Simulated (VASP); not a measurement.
# GaAs (F-43m) in VASP: dielectric tensor with r2SCAN

Aim: the dielectric tensor of GaAs with r2SCAN.

All numbers are computed with VASP 6.6.1; they aren't measurements. Logs are shortened: lines on timing, memory, paths and dates and some standing lists are left out, and cuts for length are marked.

## Step 1: The cell of the first run

The structure is cubic, space group F-43m (No. 216). The conventional cell has a = 5.654 Å, b = 5.654 Å, c = 5.654 Å, α = 90.00°, β = 90.00°, γ = 90.00°. Within 3.2 Å of As (site symmetry -43m) lie 4 Ga at 2.45 Å. Ga (site symmetry -43m) has 4 As at 2.45 Å within 3.2 Å.

## Step 2: Dielectric tensor, r2SCAN

Contents of INCAR:

```
PREC = Accurate
ENCUT = 440
EDIFF = 1E-8
ISMEAR = 0
SIGMA = 0.01
LREAL = False
LASPH = True
NELM = 120
ALGO = Normal
ISIF = 2
LWAVE = False
LCHARG = False
METAGGA = R2SCAN
LMIXTAU = True
LCALCEPS = True
GGA_COMPAT = False
KPAR = 8
```

Contents of KPOINTS:

```
regular mesh
0
Gamma
  8 8 8
```

Contents of POSCAR:

```
GaAs
1.0
    0.0000000000      2.8268500000      2.8268500000
    2.8268500000      0.0000000000      2.8268500000
    2.8268500000      2.8268500000      0.0000000000
As Ga
1 1
Direct
    0.7500000000      0.7500000000      0.7500000000
    0.0000000000      0.0000000000      0.0000000000
```

Potentials or basis: VASP PAW PBE potentials, release 64 (As, Ga_d).

Started as:

```bash
$ cat potpaw_PBE.64/As/POTCAR potpaw_PBE.64/Ga_d/POTCAR > POTCAR
$ mpirun -np 8 vasp_std > vasp.out
```

OUTCAR:

```text
PREC = Accurate
   ENCUT = 440
   EDIFF = 1E-8
   ISMEAR = 0
   LREAL = False
   LASPH = True
   NELM = 120
   ISIF = 2
   METAGGA = R2SCAN

 ion  position               nearest neighbor table
   1  0.750  0.750  0.750-   2 2.45   2 2.45   2 2.45   2 2.45
   2  0.000  0.000  0.000-   1 2.45   1 2.45   1 2.45   1 2.45

  LATTYP: Found a face centered cubic cell.
 ALAT       =     5.6537000000

  Lattice vectors:

 A1 = (   0.0000000000,   2.8268500000,   2.8268500000)
 A2 = (   2.8268500000,   0.0000000000,   2.8268500000)
 A3 = (   2.8268500000,   2.8268500000,   0.0000000000)

Analysis of symmetry for initial positions (statically):
=====================================================================
 Subroutine PRICEL returns:
 Original cell was already a primitive cell.

 Routine SETGRP: Setting up the symmetry group for a
 face centered cubic supercell.

 Subroutine GETGRP returns: Found 24 space group operations
 (whereof 24 operations were pure point group operations)
 out of a pool of 48 trial point group operations.

The static configuration has the point symmetry T_d .

Analysis of symmetry for dynamics (positions and initial velocities):
=====================================================================
 Subroutine PRICEL returns:
 Original cell was already a primitive cell.

 Routine SETGRP: Setting up the symmetry group for a
 face centered cubic supercell.

 Subroutine GETGRP returns: Found 24 space group operations
 (whereof 24 operations were pure point group operations)
 out of a pool of 48 trial point group operations.

The dynamic configuration has the point symmetry T_d .

 Subroutine INISYM returns: Found 24 space group operations
 (whereof 24 operations are pure point group operations),
 and found     1 'primitive' translations

----------------------------------------------------------------------------------------

                                     Primitive cell

  volume of cell :      45.1792

  direct lattice vectors                    reciprocal lattice vectors
     0.000000000  2.826850000  2.826850000    -0.176875321  0.176875321  0.176875321
     2.826850000  0.000000000  2.826850000     0.176875321 -0.176875321  0.176875321
     2.826850000  2.826850000  0.000000000     0.176875321  0.176875321 -0.176875321

[... 138 lines left out ...]
 fundamental gap:   9996.3197237196
 Fermi energy:         3.7301937938

 k-point     1 :       0.0000    0.0000    0.0000
  band No.  band energies     occupation
      1     -11.5579      2.00000
      2     -11.5572      2.00000
      3     -11.5564      2.00000
      4     -11.4674      2.00000
      5     -11.4674      2.00000
      6      -9.5311      2.00000
      7       3.6794      2.00000
      8       3.6795      2.00000
      9       3.6803      2.00000
     10   10000.0000      0.00000
     11   10000.0000      0.00000
     12   10000.0000      0.00000
     13   10000.0000      0.00000
[... 354 lines left out ...]
  band No.  band energies     occupation
      1     -11.6547      2.00000
      2     -11.5297      2.00000
      3     -11.5224      2.00000
      4     -11.4717      2.00000
      5     -11.4634      2.00000
      6      -7.3207      2.00000
      7      -2.9711      2.00000
      8       0.3807      2.00000
      9       1.6801      2.00000
     10   10000.0000      0.00000
     11   10000.0000      0.00000
     12   10000.0000      0.00000
     13   10000.0000      0.00000

 [... further k-points ...]

------------------------ aborting loop because EDIFF is reached ----------------------------------------

            Ionic dipole moment: p[ion]=(    -7.06712    -7.06712    -7.06712 ) |e| Angst

 Total electronic dipole moment: p[elc]=(    -0.01387    -0.01387     0.01156 ) |e| Angst

 MACROSCOPIC STATIC DIELECTRIC TENSOR (including local field effects)
 ------------------------------------------------------
          11.196598     0.000000     0.000000
           0.000000    11.196598     0.000000
           0.000000     0.000000    11.196598
 ------------------------------------------------------

 PIEZOELECTRIC TENSOR (including local field effects) (e Angst)
          XX          YY          ZZ          XY          YZ          ZX
  --------------------------------------------------------------------------------
  x     0.00000     0.00000     0.00000     0.00000     2.28589     0.00000
  y     0.00000    -0.00000     0.00000     0.00000     0.00000     2.28589
  z     0.00000     0.00000     0.00000     2.28589     0.00000     0.00000

 PIEZOELECTRIC TENSOR (including local field effects) (C/m^2)
          XX          YY          ZZ          XY          YZ          ZX
  --------------------------------------------------------------------------------
  x     0.00000     0.00000     0.00000     0.00000     0.81064     0.00000
  y     0.00000    -0.00000     0.00000     0.00000     0.00000     0.81064
  z     0.00000     0.00000     0.00000     0.81064     0.00000     0.00000

 BORN EFFECTIVE CHARGES (including local field effects) (in |e|, cummulative output)
 ---------------------------------------------------------------------------------
 ion    1
    1    -2.13281    -0.00000    -0.00000
    2    -0.00000    -2.13281    -0.00000
    3    -0.00000     0.00000    -2.13281
 ion    2
    1     2.13281     0.00000    -0.00000
    2     0.00000     2.13281     0.00000
    3     0.00000    -0.00000     2.13281

  FORCE on cell =-STRESS in cart. coord.  units (eV):
  Direction    XX          YY          ZZ          XY          YZ          ZX
  --------------------------------------------------------------------------------------
  -------------------------------------------------------------------------------------
  Total        0.1432023      0.1432023      0.1432023     -0.0000000      0.0000000      0.0000000
  in kB        5.0783473      5.0783473      5.0783473     -0.0000000      0.0000000      0.0000000
  external PRESSURE =       5.0783473 kB  Pullay stress =       0.0000000 kB

 VOLUME and BASIS-vectors are now :
 -----------------------------------------------------------------------------
  energy-cutoff  :      440.00
  volume of cell :       45.18
      direct lattice vectors                 reciprocal lattice vectors
     0.000000000  2.826850000  2.826850000    -0.176875321  0.176875321  0.176875321
     2.826850000  0.000000000  2.826850000     0.176875321 -0.176875321  0.176875321
     2.826850000  2.826850000  0.000000000     0.176875321  0.176875321 -0.176875321

 POSITION                                       TOTAL-FORCE (eV/Angst)
 -----------------------------------------------------------------------------------
      4.24027      4.24027      4.24027         0.000000      0.000000      0.000000
      0.00000      0.00000      0.00000        -0.000000     -0.000000     -0.000000
 -----------------------------------------------------------------------------------
    total drift:                                0.000002      0.000002      0.000002

  FREE ENERGIE OF THE ION-ELECTRON SYSTEM (eV)
  ---------------------------------------------------
  free  energy   TOTEN  =       -27.0514259769 eV

  energy  without entropy=      -27.0514259769  energy(sigma->0) =      -27.05142598
```

Run time: 20 min. Hardware: 8 MPI ranks of Intel Xeon Platinum 8259CL at 2.50GHz (Skylake/Cascade Lake), shared host; peak memory 0.45 GiB.

Results:

* Band gap on the k mesh: 1.00 eV
* Electronic dielectric tensor (diagonal): 11.20
* Born charges (mean of the diagonal): As -2.13; Ga +2.13 e

Electronic dielectric tensor:
```
11.20  0.00  0.00
 0.00 11.20  0.00
 0.00  0.00 11.20
```

Born effective charge tensors (e):
atom 1, As
```
-2.13  0.00  0.00
 0.00 -2.13  0.00
 0.00  0.00 -2.13
```
atom 2, Ga
```
2.13 0.00 0.00
0.00 2.13 0.00
0.00 0.00 2.13
```

Dipole moments of the cell (e·Å, modulo the quantum; the electronic one includes what the last applied field induces): ionic -7.067, -7.067, -7.067; electronic -0.014, -0.014, 0.012

Caveat: the PAW data sets were made with another functional, which shifts forces and pressure a little. A k mesh can miss the band edges.

Where the log of VASP gives a gap of about 10000 eV, its empty bands hold a placeholder energy. The results here don't use that gap.

Checking the settings:

The output of the VASP run above holds a warning:

```
One or more components of EFIELD_PEAD are too large for comfort. In
all probability, you are too near to the onset of Zener tunneling.
Possible SOLUTIONS:
) Choose a smaller electric field.
) Use a less dense grid of k-points.
```

The finite field is too strong for this gap and k mesh. Near the onset of Zener tunnelling the polarised state is no longer stable, and the response needn't be linear. A weaker field also needs a tight EDIFF, as the signal shrinks with it.

So the calculation was run again with this line in the INCAR, all else as before:

```
EFIELD_PEAD = 0.002 0.002 0.002
```

The warning no longer appears.

|  | first run | second run |
| --- | --- | --- |
| electronic dielectric constant, mean of the diagonal | 11.20 | 11.02 |
| largest Born charge in size, mean of the diagonal (e) | 2.13 | 2.12 |

With the change the dielectric constant falls by 0.18 (1.6 %). The weaker field's signal is nearer the noise of the electronic convergence, so the difference is a guide to the uncertainty rather than a correction.

Both runs used VASP 6.6.1, the later one in a build with local bug fixes that don't change this comparison. The second took 49 min on one core of an Intel Xeon Platinum 8375C, on a shared host.
